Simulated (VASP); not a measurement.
The system is Ti.

```xyz
2
Lattice="2.9391 0.0000 0.0000 -1.4695 2.5453 0.0000 0.0000 0.0000 4.6560" Properties=species:S:1:pos:R:3 pbc="T T T"
Ti    0.0000    1.6969    1.1640
Ti    1.4695    0.8484    3.4920
```

Base run:

* Program: VASP 6.6.1
* Functional: PBE
* Potentials or basis: VASP PAW PBE potentials, release 64 (Ti_sv)
* Cutoff: 520 eV
* k mesh: 12 × 12 × 7
* Occupations: fermi-dirac, width 1 eV
* Spin: no spin polarisation

Its results: band gap on the k mesh zero (band 12 reaches 9.45 eV, above the bottom of band 13 at 8.24 eV); pressure 17.2 GPa.

The run is repeated on the same cell with these changes: occupations from fermi-dirac, width 1 eV to gaussian, width 0.3 eV. What comes out?

Band gap on the k mesh zero (band 12 reaches 9.08 eV, above the bottom of band 13 at 8.01 eV); pressure -0.2 GPa.

Of two timed runs behind this (PBE single point; inputs of 2 atoms), the shorter needed 36 s of wall time and the longer 67 s, on one MPI rank of Intel Xeon 6975P-C or Intel Xeon Platinum 8175M (Skylake/Cascade Lake). The hosts were shared, so the times are rough.

A closer look at the VASP input:

There is a warning in the output of one of the VASP runs behind these results (Ti, PBE, 12×12×7 mesh):

```
Your highest band is occupied at some k-points! Unless you are
performing a calculation for an insulator or semiconductor, without
unoccupied bands, you have included TOO FEW BANDS!! Please increase
the parameter NBANDS in file INCAR to ensure that the highest band
is unoccupied at all k-points. It is always recommended to include
a few unoccupied bands to accelerate the convergence of
molecular-dynamics runs (even for insulators or semiconductors),
since the presence of unoccupied bands improves wavefunction
prediction and helps to suppress 'band-crossings'.
```

With 19 bands the highest one wasn't always empty. A run without an empty band can't tell whether further states should be occupied, and if they should, its results are off.

So the calculation was run again with this line in the INCAR, all else as before:

```
NBANDS = 27
```

The warning no longer appears.

|  | first run | second run |
| --- | --- | --- |
| energy per atom, σ → 0 (eV) | -8.0475 | -8.0369 |
| pressure (GPa) | 17.15 | 17.45 |

With the change the energy per atom rises by 0.0106 eV and the pressure rises by 0.30 GPa. As far as this setting goes, the second run's values are the better ones. The other settings and the input cell are as before, and weren't tested.

Both runs used VASP 6.6.1, the later one in a build with local bug fixes that don't change this comparison. The second took 32 s on one core of an Intel Xeon 6975P-C, on a shared host.

Launch command of the runs:

```sh
cat potpaw_PBE.64/Ti_sv/POTCAR > POTCAR
mpirun -np 1 vasp_std > vasp.out
```
